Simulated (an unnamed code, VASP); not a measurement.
# SnS2 in two plane-wave programs

Aim: how closely do two programs agree when they are given the same cell, functional and k mesh? The cell is taken from a series of runs on this material, whose earlier steps may have relaxed, scaled, displaced or heated it; both programs get it as it stands.

Program: the unnamed code. Level of theory: plane waves, with VASP 6.6.1 beside it; PBE. Results are calculated unless marked as measured.

## (1) The structure

The cell holds 3 atoms: 1 Sn and 2 S. Its edges and angles: a = 3.701 Å, b = 3.785 Å, c = 29.504 Å, α = 90.0°, β = 90.0°, γ = 119.3°. Vacuum lies along c.

Structure file:

```xyz
3
Lattice="3.7015 0.0000 0.0000 -1.8507 3.3017 0.0000 0.0000 0.0000 29.5040" Properties=species:S:1:pos:R:3
Sn    0.0000    0.0000   10.0000
S     0.0000    2.2040   11.4593
S     1.8507    1.0978    8.5407
```

## (2) VASP: zone-centre phonons, PBE, pair 1

Second derivatives magnify differences that forces hide, and they need a tight electronic threshold.

Lines of VASP's logs that name or quote its potential files are left out.

File INCAR:

```
SYSTEM = SnS2
PREC = Accurate
ENCUT = 500
EDIFF = 1E-08
NELM = 120
ISMEAR = 0
SIGMA = 0.01
LREAL = .FALSE.
ALGO = Normal
GGA = PE
NBANDS = 19
LORBIT = 11
LWAVE = .FALSE.
LCHARG = .FALSE.
ISIF = 2
LDIPOL = .TRUE.
IDIPOL = 3
DIPOL = 0.5 0.5 0.339
LVHAR = .TRUE.
IBRION = 8
LASPH = .TRUE.
GGA_COMPAT = .FALSE.
EFERMI = MIDGAP
NELMDL = -8
KPAR = 2
```

File POSCAR:

```
SnS2
1.0
    3.7014757281      0.0000000000      0.0000000000
   -1.8507378641      3.3017391723      0.0000000000
    0.0000000000      0.0000000000     29.5040000000
Sn S
1 2
Direct
    0.0000000000      0.0000000000      0.3389370933
    0.3337584128      0.6675168255      0.3883991583
    0.6662415872      0.3324831745      0.2894750283
```

File KPOINTS:

```
Automatic mesh
0
Gamma
9 9 1
0 0 0
```

Potentials, in the order of the species: Sn_d and S (PBE family, release 64).

Started as:

```bash
$ mpirun -np 2 vasp_std
```

Numbers of over 12 decimals in the logs are rounded to 6 here.

The log of the run:

```text
[banner, memory and clock lines left out]
running    2 mpi-ranks, on    1 nodes
 distrk:  each k-point on    1 cores,    2 groups
 distr:  one band on    1 cores,    1 groups

 POSCAR found type information on POSCAR SnS
 POSCAR found :  2 types and       3 ions
 LDA part: xc-table for (Slater+PW92), standard interpolation
 POSCAR, INCAR and KPOINTS ok, starting setup
 FFT: planning ... GRIDC
 FFT: planning ... GRID_SOFT
 FFT: planning ... GRID
 WAVECAR not read
 entering main loop
       N       E                     dE             d eps       ncg     rms          rms(c)
DAV:   1     0.180887384031E+03    0.18089E+03   -0.10397E+04  1150   0.996E+02
DAV:   2     0.103086984122E+02   -0.17058E+03   -0.16665E+03  1242   0.220E+02
DAV:   3    -0.129355551897E+02   -0.23244E+02   -0.23166E+02  1191   0.917E+01
DAV:   4    -0.137112339135E+02   -0.77568E+00   -0.77440E+00  1403   0.202E+01
DAV:   5    -0.137261375011E+02   -0.14904E-01   -0.14901E-01  1414   0.281E+00
DAV:   6    -0.137266304081E+02   -0.49291E-03   -0.49289E-03  1396   0.412E-01
DAV:   7    -0.137266443324E+02   -0.13924E-04   -0.13924E-04  1472   0.576E-02
DAV:   8    -0.137266445409E+02   -0.20851E-06   -0.20858E-06  1394   0.772E-03    0.782E+00
DAV:   9    -0.132123141579E+02    0.51433E+00   -0.11722E+00  1446   0.112E+01    0.579E+00
DAV:  10    -0.132017195443E+02    0.10595E-01   -0.44381E-01  1217   0.431E+00    0.942E-01
DAV:  11    -0.131898242817E+02    0.11895E-01   -0.71895E-02  1355   0.259E+00    0.645E-01
DAV:  12    -0.131904853494E+02   -0.66107E-03   -0.48235E-03  1056   0.461E-01    0.132E-01
DAV:  13    -0.131905133081E+02   -0.27959E-04   -0.55217E-04  1321   0.228E-01    0.908E-02
DAV:  14    -0.131906034065E+02   -0.90098E-04   -0.12619E-04  1079   0.725E-02    0.223E-02
[...]
DAV:  22    -0.131906937372E+02   -0.11418E-05   -0.10154E-08  1124   0.516E-04    0.419E-04
DAV:  23    -0.131906947941E+02   -0.10569E-05   -0.76888E-09  1031   0.341E-04    0.232E-04
DAV:  24    -0.131906955833E+02   -0.78925E-06   -0.87323E-09  1034   0.311E-04    0.142E-04
DAV:  25    -0.131906958140E+02   -0.23070E-06   -0.14626E-09  1049   0.170E-04    0.706E-05
DAV:  26    -0.131906959256E+02   -0.11163E-06   -0.14522E-10  1072   0.972E-05    0.396E-05
DAV:  27    -0.131906959835E+02   -0.57853E-07    0.37823E-11  1034   0.676E-05    0.173E-05
DAV:  28    -0.131906960147E+02   -0.31211E-07    0.34665E-11  1030   0.506E-05    0.747E-06
DAV:  29    -0.131906960243E+02   -0.96202E-08    0.22362E-10   971   0.341E-05
   1 F= -.13190696E+02 E0= -.13190696E+02  d E =0.000000E+00
 Linear response reoptimize wavefunctions to high precision
DAV:   1    -0.131906960266E+02   -0.22669E-08    0.28757E-10  1063   0.181E-05
DAV:   2    -0.131906960266E+02    0.12733E-10    0.28251E-10   738   0.738E-06
 Linear response DOF=           6
 Linear response progress:
  Degree of freedom:   1/  6
       N       E                     dE             d eps       ncg     rms          rms(c)
RMM:   1    -0.207543228479E+00   -0.20754E+00    0.86174E-01  1137   0.137E+01
RMM:   2    -0.212763831812E+00   -0.52206E-02   -0.15444E-02  1712   0.957E-01    0.103E-01
RMM:   3    -0.212591175105E+00    0.17266E-03   -0.13832E-03  1847   0.257E-01    0.583E-02
RMM:   4    -0.212241160666E+00    0.35001E-03   -0.14967E-04  1866   0.904E-02    0.227E-02
RMM:   5    -0.212126132327E+00    0.11503E-03   -0.26165E-05  1887   0.362E-02    0.678E-03
RMM:   6    -0.212131851233E+00   -0.57189E-05   -0.32279E-06  2040   0.138E-02    0.211E-03
RMM:   7    -0.212140504968E+00   -0.86537E-05   -0.51220E-07  2043   0.506E-03    0.512E-04
RMM:   8    -0.212144776120E+00   -0.42712E-05   -0.78628E-08  2077   0.214E-03    0.822E-05
RMM:   9    -0.212145020520E+00   -0.24440E-06    0.17397E-11  2079   0.889E-04    0.295E-05
RMM:  10    -0.212145268886E+00   -0.24837E-06    0.38321E-09  2122   0.386E-04    0.238E-05
RMM:  11    -0.212145289166E+00   -0.20279E-07    0.46547E-08  2080   0.177E-04    0.843E-06
RMM:  12    -0.212145222339E+00    0.66826E-07    0.26848E-08  2128   0.887E-05    0.208E-06
RMM:  13    -0.212145190340E+00    0.32000E-07    0.24885E-08  2117   0.470E-05    0.275E-06
RMM:  14    -0.212145175927E+00    0.14413E-07    0.92933E-09  2090   0.257E-05    0.538E-07
RMM:  15    -0.212145177438E+00   -0.15111E-08    0.53018E-09  1916   0.159E-05    0.295E-06
 first order change of Fermi-energy   0.13254E-03
 force on displaced ion       1 direction 1 :  -5.809   0.000   0.000
 Linear response progress:
  Degree of freedom:   2/  6
       N       E                     dE             d eps       ncg     rms          rms(c)
RMM:   1    -0.207934489747E+00   -0.20793E+00    0.84640E-01  1138   0.136E+01
RMM:   2    -0.213178161230E+00   -0.52437E-02   -0.15193E-02  1708   0.945E-01    0.101E-01
RMM:   3    -0.212999736385E+00    0.17842E-03   -0.13610E-03  1876   0.257E-01    0.577E-02
RMM:   4    -0.212653351678E+00    0.34638E-03   -0.14766E-04  1885   0.898E-02    0.230E-02
RMM:   5    -0.212537814799E+00    0.11554E-03   -0.26707E-05  1948   0.365E-02    0.766E-03
RMM:   6    -0.212534616456E+00    0.31983E-05   -0.34822E-06  2062   0.142E-02    0.347E-03
RMM:   7    -0.212543591010E+00   -0.89746E-05   -0.65726E-07  2036   0.556E-03    0.536E-04
RMM:   8    -0.212547316759E+00   -0.37257E-05   -0.19030E-07  2127   0.230E-03    0.210E-04
[...]
RMM:  10    -0.227935506446E+00   -0.22267E-04   -0.10133E-05  1929   0.672E-03    0.920E-04
RMM:  11    -0.227951137826E+00   -0.15631E-04   -0.87006E-06  1978   0.447E-03    0.118E-03
RMM:  12    -0.227954375329E+00   -0.32375E-05   -0.25189E-06  1962   0.321E-03    0.567E-04
RMM:  13    -0.227952683554E+00    0.16918E-05    0.10331E-06  2005   0.115E-03    0.465E-04
RMM:  14    -0.227949681989E+00    0.30016E-05   -0.85137E-07  1934   0.924E-04    0.195E-04
[...]
RMM:  20    -0.227944364509E+00    0.39711E-07   -0.24173E-08  1937   0.338E-05    0.723E-06
RMM:  21    -0.227944338812E+00    0.25696E-07   -0.24784E-08  1872   0.222E-05    0.572E-06
RMM:  22    -0.227944355054E+00   -0.16242E-07   -0.37274E-08  1994   0.136E-05    0.234E-06
RMM:  23    -0.227944366518E+00   -0.11464E-07   -0.22765E-08  1956   0.105E-05    0.159E-06
RMM:  24    -0.227944383838E+00   -0.17320E-07   -0.16846E-08  1876   0.915E-06    0.184E-06
RMM:  25    -0.227944394891E+00   -0.11053E-07    0.12187E-09  1719   0.802E-06    0.146E-06
RMM:  26    -0.227944406327E+00   -0.11436E-07   -0.44898E-09  1797   0.840E-06    0.679E-07
RMM:  27    -0.227944406731E+00   -0.40390E-09   -0.37663E-09  1386   0.731E-06    0.457E-07
 first order change of Fermi-energy   0.16479E+00
 force on displaced ion       1 direction 3 :  -0.000   0.779 -10.531
 Linear response progress:
  Degree of freedom:   4/  6
       N       E                     dE             d eps       ncg     rms          rms(c)
RMM:   1    -0.101754483043E+00   -0.10175E+00    0.17835E-02  3604   0.185E+00
RMM:   2    -0.101104266828E+00    0.65022E-03   -0.31593E-03  2799   0.371E-01    0.126E-01
RMM:   3    -0.101475193530E+00   -0.37093E-03   -0.32104E-04  2992   0.119E-01    0.575E-02
RMM:   4    -0.101841438816E+00   -0.36625E-03   -0.88299E-05  3071   0.562E-02    0.145E-02
RMM:   5    -0.101912189430E+00   -0.70751E-04   -0.84948E-06  3225   0.185E-02    0.708E-03
RMM:   6    -0.101893924142E+00    0.18265E-04   -0.10056E-06  3171   0.601E-03    0.324E-03
RMM:   7    -0.101907628063E+00   -0.13704E-04   -0.25045E-07  3160   0.259E-03    0.447E-04
RMM:   8    -0.101905400708E+00    0.22274E-05    0.35313E-07  3412   0.818E-04    0.177E-04
RMM:   9    -0.101904785944E+00    0.61476E-06   -0.68918E-08  3295   0.266E-04    0.361E-05
RMM:  10    -0.101905311898E+00   -0.52595E-06   -0.26217E-07  3421   0.103E-04    0.258E-05
RMM:  11    -0.101905331520E+00   -0.19622E-07    0.54844E-07  3518   0.414E-05    0.115E-05
RMM:  12    -0.101905297924E+00    0.33596E-07    0.18907E-08  3448   0.213E-05    0.304E-06
RMM:  13    -0.101905306641E+00   -0.87173E-08   -0.78629E-08  3153   0.145E-05    0.833E-07
 first order change of Fermi-energy   0.12370E-04
 force on displaced ion       2 direction 1 :  -3.515  -0.004   0.002
 Linear response progress:
  Degree of freedom:   5/  6
       N       E                     dE             d eps       ncg     rms          rms(c)
RMM:   1    -0.102929725665E+00   -0.10293E+00    0.13647E-02  2213   0.184E+00
RMM:   2    -0.101767120048E+00    0.11626E-02   -0.33252E-03  1738   0.361E-01    0.124E-01
RMM:   3    -0.102111459167E+00   -0.34434E-03   -0.30395E-04  1840   0.113E-01    0.575E-02
RMM:   4    -0.102471698158E+00   -0.36024E-03   -0.91382E-05  1871   0.559E-02    0.144E-02
RMM:   5    -0.102532585743E+00   -0.60888E-04   -0.89632E-06  1980   0.189E-02    0.710E-03
RMM:   6    -0.102515859491E+00    0.16726E-04   -0.10310E-06  1936   0.567E-03    0.336E-03
RMM:   7    -0.102528694608E+00   -0.12835E-04   -0.16474E-07  1929   0.248E-03    0.726E-04
RMM:   8    -0.102528783604E+00   -0.88996E-07   -0.26198E-08  2061   0.757E-04    0.206E-04
RMM:   9    -0.102527668498E+00    0.11151E-05   -0.62822E-09  2017   0.246E-04    0.108E-04
RMM:  10    -0.102528158958E+00   -0.49046E-06   -0.10941E-07  1977   0.136E-04    0.218E-05
RMM:  11    -0.102528253825E+00   -0.94867E-07    0.20655E-07  2177   0.563E-05    0.144E-05
RMM:  12    -0.102528198553E+00    0.55272E-07    0.23334E-07  1998   0.391E-05    0.666E-06
RMM:  13    -0.102528216602E+00   -0.18049E-07    0.16748E-07  2093   0.269E-05    0.364E-06
RMM:  14    -0.102528240445E+00   -0.23842E-07    0.38805E-08  1898   0.304E-05    0.483E-06
RMM:  15    -0.102528230526E+00    0.99184E-08    0.56429E-08  1990   0.218E-05    0.191E-06
 first order change of Fermi-energy   0.16377E-01
 force on displaced ion       2 direction 2 :   0.000  -3.150   0.290
 Linear response progress:
  Degree of freedom:   6/  6
       N       E                     dE             d eps       ncg     rms          rms(c)
RMM:   1    -0.160063835684E+00   -0.16006E+00   -0.11585E-01  2277   0.208E+00
RMM:   2    -0.132116649287E+00    0.27947E-01   -0.11229E-02  1954   0.586E-01    0.216E-01
RMM:   3    -0.130738542243E+00    0.13781E-02   -0.26097E-03  1780   0.214E-01    0.108E-01
[... 3 lines left out ...]
RMM:   7    -0.130969331899E+00   -0.52744E-04   -0.21346E-06  2008   0.685E-03    0.319E-03
RMM:   8    -0.131029800500E+00   -0.60469E-04   -0.17069E-06  1821   0.474E-03    0.159E-03
RMM:   9    -0.131059297581E+00   -0.29497E-04   -0.53072E-07  1932   0.258E-03    0.101E-03
RMM:  10    -0.131095523745E+00   -0.36226E-04   -0.20580E-06  1892   0.315E-03    0.864E-04
RMM:  11    -0.131095487740E+00    0.36005E-07   -0.22926E-06  2065   0.807E-04    0.365E-04
RMM:  12    -0.131100511130E+00   -0.50234E-05   -0.15635E-07  1959   0.113E-03    0.164E-04
RMM:  13    -0.131099970694E+00    0.54044E-06    0.51072E-07  2014   0.541E-04    0.888E-05
RMM:  14    -0.131098779621E+00    0.11911E-05   -0.32578E-07  1951   0.478E-04    0.922E-05
RMM:  15    -0.131097772069E+00    0.10076E-05    0.33281E-07  2016   0.216E-04    0.379E-05
RMM:  16    -0.131096801440E+00    0.97063E-06   -0.14016E-07  1908   0.125E-04    0.288E-05
RMM:  17    -0.131096300360E+00    0.50108E-06   -0.10802E-07  1902   0.858E-05    0.172E-05
RMM:  18    -0.131096161355E+00    0.13901E-06    0.61213E-08  1924   0.497E-05    0.401E-06
RMM:  19    -0.131096151983E+00    0.93721E-08    0.41203E-08  1962   0.330E-05    0.463E-06
 first order change of Fermi-energy  -0.38704E-02
 force on displaced ion       2 direction 3 :  -0.000   0.282 -10.518
 Linear response finished
```

Hardware: 2 MPI ranks of Intel Xeon 6975P-C (Granite Rapids), shared host.

OUTCAR, selected parts (step 2):

```text
ion  position               nearest neighbor table
   1  0.000  0.000  0.339-   3 2.60   2 2.60   3 2.60   2 2.60   3 2.64   2 2.64
   2  0.334  0.668  0.388-   1 2.60   1 2.60   1 2.64
   3  0.666  0.332  0.289-   1 2.60   1 2.60   1 2.64

  LATTYP: Found a base centered orthorhombic cell.
 ALAT       =     3.7014757281
 B/A-ratio  =     1.7840123317
 C/A-ratio  =     7.9708749070

 Subroutine GETGRP returns: Found  4 space group operations
 (whereof  2 operations were pure point group operations)

The static configuration has the point symmetry C_1h.
 The point group associated with its full space group is C_2h.

 Found     25 irreducible k-points:

   k-points           NKPTS =     25   k-points in BZ     NKDIM =     25   number of bands    NBANDS=     19

   dimension x,y,z NGX =    28 NGY =   28 NGZ =  216
   dimension x,y,z NGXF=    56 NGYF=   56 NGZF=  432

   ENCUT  =  500.0 eV  36.75 Ry    6.06 a.u.   6.75  6.90 53.79*2*pi/ulx,y,z

   NELECT =      26.0000    total number of electrons

 k-points in reciprocal lattice and weights: Automatic mesh
   0.00000000  0.00000000  0.00000000       0.012
   0.11111111  0.00000000  0.00000000       0.049
   0.22222222  0.00000000  0.00000000       0.049
   0.33333333  0.00000000  0.00000000       0.049
   0.44444444  0.00000000  0.00000000       0.049
   0.00000000  0.11111111  0.00000000       0.025
   0.11111111  0.11111111  0.00000000       0.049
   0.22222222  0.11111111  0.00000000       0.049
   0.33333333  0.11111111  0.00000000       0.049
[...]
0.00000000  0.44444444  0.00000000       0.025
   0.11111111  0.44444444  0.00000000       0.025

 dipolmoment           0.000000      0.000000      0.000000 electrons x Angstroem

 average (electrostatic) potential at core
       1-111.0530       2 -94.9277       3 -94.9277

  Total       -0.3977881     -1.4834452     -0.0375159      0.0000000      0.0049639     -0.0000000
  in kB       -1.7675179     -6.5914889     -0.1666967      0.0000000      0.0220563     -0.0000000
  external PRESSURE =      -2.8419012 kB  Pullay stress =       0.0000000 kB

  energy-cutoff  :      500.00
  volume of cell :      360.58
      direct lattice vectors                 reciprocal lattice vectors
     3.701475728  0.000000000  0.000000000     0.270162517  0.151435342  0.000000000
    -1.850737864  3.301739172  0.000000000     0.000000000  0.302870684  0.000000000
     0.000000000  0.000000000 29.504000000     0.000000000  0.000000000  0.033893709

 POSITION                                       TOTAL-FORCE (eV/Angst)
 -----------------------------------------------------------------------------------
      0.00000      0.00000     10.00000         0.000000      0.000000      0.000000
      0.00000      2.20397     11.45933        -0.000000      0.001845     -0.004722
      1.85074      1.09777      8.54067         0.000000     -0.001845      0.004722
 -----------------------------------------------------------------------------------
    total drift:                                0.000000      0.000000      0.000067

 Eigenvectors and eigenvalues of the dynamical matrix
 ----------------------------------------------------

   1 f  =   10.544725 THz    66.254461 2PiTHz  351.734162 cm-1    43.609458 meV
             X         Y         Z           dx          dy          dz
      0.000000  0.000000 10.000000    -0.000000    0.030863   -0.462314
      0.000000  2.203966 11.459329     0.000000   -0.029707    0.625919
      1.850738  1.097773  8.540671     0.000000   -0.029707    0.625919

   2 f  =    8.586918 THz    53.953199 2PiTHz  286.428762 cm-1    35.512624 meV
             X         Y         Z           dx          dy          dz
      0.000000  0.000000 10.000000     0.000000   -0.000000   -0.000000
      0.000000  2.203966 11.459329     0.000000   -0.024583    0.706679
      1.850738  1.097773  8.540671    -0.000000    0.024583   -0.706679

   3 f  =    5.844951 THz    36.724911 2PiTHz  194.966585 cm-1    24.172765 meV
             X         Y         Z           dx          dy          dz
      0.000000  0.000000 10.000000    -0.591684    0.000000    0.000000
      0.000000  2.203966 11.459329     0.570048   -0.000000   -0.000000
      1.850738  1.097773  8.540671     0.570048   -0.000000   -0.000000

   4 f  =    5.601964 THz    35.198176 2PiTHz  186.861395 cm-1    23.167850 meV
             X         Y         Z           dx          dy          dz
      0.000000  0.000000 10.000000     0.000000    0.000000   -0.000000
      0.000000  2.203966 11.459329    -0.707107    0.000000    0.000000
      1.850738  1.097773  8.540671     0.707107   -0.000000   -0.000000

   5 f  =    5.473846 THz    34.393189 2PiTHz  182.587848 cm-1    22.637998 meV
             X         Y         Z           dx          dy          dz
      0.000000  0.000000 10.000000    -0.000000   -0.000000   -0.000000
      0.000000  2.203966 11.459329    -0.000000   -0.706679   -0.024583
      1.850738  1.097773  8.540671     0.000000    0.706679    0.024583

   6 f  =    5.246303 THz    32.963496 2PiTHz  174.997841 cm-1    21.696957 meV
             X         Y         Z           dx          dy          dz
      0.000000  0.000000 10.000000     0.000000    0.591377    0.002559
      0.000000  2.203966 11.459329    -0.000000   -0.568755   -0.040629
      1.850738  1.097773  8.540671    -0.000000   -0.568755   -0.040629

   7 f/i=    0.000729 THz     0.004583 2PiTHz    0.024332 cm-1     0.003017 meV
             X         Y         Z           dx          dy          dz
      0.000000  0.000000 10.000000    -0.000000    0.805678    0.000115
      0.000000  2.203966 11.459329    -0.000000    0.418857    0.000059
      1.850738  1.097773  8.540671    -0.000000    0.418857    0.000059

   8 f/i=    0.004050 THz     0.025448 2PiTHz    0.135101 cm-1     0.016750 meV
             X         Y         Z           dx          dy          dz
      0.000000  0.000000 10.000000     0.806170    0.000000    0.000000
      0.000000  2.203966 11.459329     0.418384    0.000000    0.000000
      1.850738  1.097773  8.540671     0.418384    0.000000    0.000000

   9 f/i=    1.628400 THz    10.231541 2PiTHz   54.317589 cm-1     6.734520 meV
             X         Y         Z           dx          dy          dz
      0.000000  0.000000 10.000000    -0.000000    0.014280    0.886713
      0.000000  2.203966 11.459329     0.000000   -0.013902    0.326458
      1.850738  1.097773  8.540671     0.000000   -0.013902    0.326458

 ELASTIC MODULI CONTR FROM IONIC RELAXATION (kBar)
 Direction    XX          YY          ZZ          XY          YZ          ZX
 --------------------------------------------------------------------------------
 XX         -58.7175    -58.2901   -114.8733      0.0000      1.2834      0.0000
 YY         -58.2901    -60.1923   -114.4018      0.0000     12.6109     -0.0000
 ZZ        -114.8733   -114.4018   -224.7922      0.0000      4.2879     -0.0000
 XY           0.0000      0.0000      0.0000     -1.5639     -0.0000    -11.7918
 YZ           1.2834     12.6109      4.2879     -0.0000    -55.2709      0.0000
 ZX           0.0000     -0.0000     -0.0000    -11.7918      0.0000    -88.9090
 --------------------------------------------------------------------------------

 vacuum level on the upper side and lower side of the slab         2.140         2.140
```

The gap is read on the k-mesh alone, so it is an upper bound where the band edges lie off the mesh. Energies printed during the response cycles are not total energies of the cell.

## Correction: the dipole correction in a response run

The input of VASP's phonon run in step 2 combines linear response (IBRION = 8) with the dipole correction (LDIPOL). VASP doesn't warn of that, but in this version the combination can spoil the modes that move atoms along the normal. The modes show it: a free slab can be moved in any direction at no cost, so three of them must be zero, yet only two lie within 10 cm⁻¹ of zero.

The rerun leaves the dipole correction out. Changes to INCAR:

```diff
-LDIPOL = .TRUE.
-IDIPOL = 3
-DIPOL = 0.5 0.5 0.339
-LVHAR = .TRUE.
-KPAR = 2
+KPAR = 8
```

KPAR shares the k points among the ranks. The runs side by side:

| run | LDIPOL |
| --- | --- |
| first run | on |
| rerun | off |
| finite displacements | on |

The modes in cm⁻¹, with imaginary ones negative and each column sorted, so that a row need not be the same vibration throughout:

| no. | first run | rerun | finite displacements |
| --- | --- | --- | --- |
| 1 | -54.3 | -0.3 | -0.2 |
| 2 | -0.1 | -0.1 | -0.1 |
| 3 | 0.0 | 0.0 | 0.0 |
| 4 | 175.0 | 174.8 | 174.8 |
| 5 | 182.6 | 182.6 | 182.4 |
| 6 | 186.9 | 186.9 | 187.0 |
| 7 | 195.0 | 195.0 | 195.0 |
| 8 | 286.4 | 286.2 | 286.1 |
| 9 | 351.7 | 333.8 | 334.4 |

Finite displacements (IBRION = 6) are an independent check, and do work with the dipole correction. Row by row, the rerun and that check differ by at most 0.6 cm⁻¹. The first run was on 2 MPI ranks of Intel Xeon 6975P-C (Granite Rapids), shared host. The new runs used another build of VASP 6.6.1, on 8 MPI ranks of AMD EPYC (Zen 4) in a virtual machine, shared host.

Row by row, the first run and the rerun differ most at no. 1 (-54.3 against -0.3 cm⁻¹) and no. 9 (351.7 against 333.8 cm⁻¹). These values supersede the first ones. Other numbers and conclusions above still rest on the first settings, and may be off too.

[end of part 1 of 3]

[Lines on the potential files, build, host, timing and source positions are cut from VASP's logs without a mark.]

[Logs are printed without paths, hosts, clocks, repeated set-up lines and the standing remarks that a program may print on its own settings, such as how far it seeks lower states.]

[Hosts, paths, dates, database ids (printed as entryN), source tags and the programs' standing remarks are cut or masked in the printed files.]

[VASP runs that did not converge can be left out without a line of their own.]
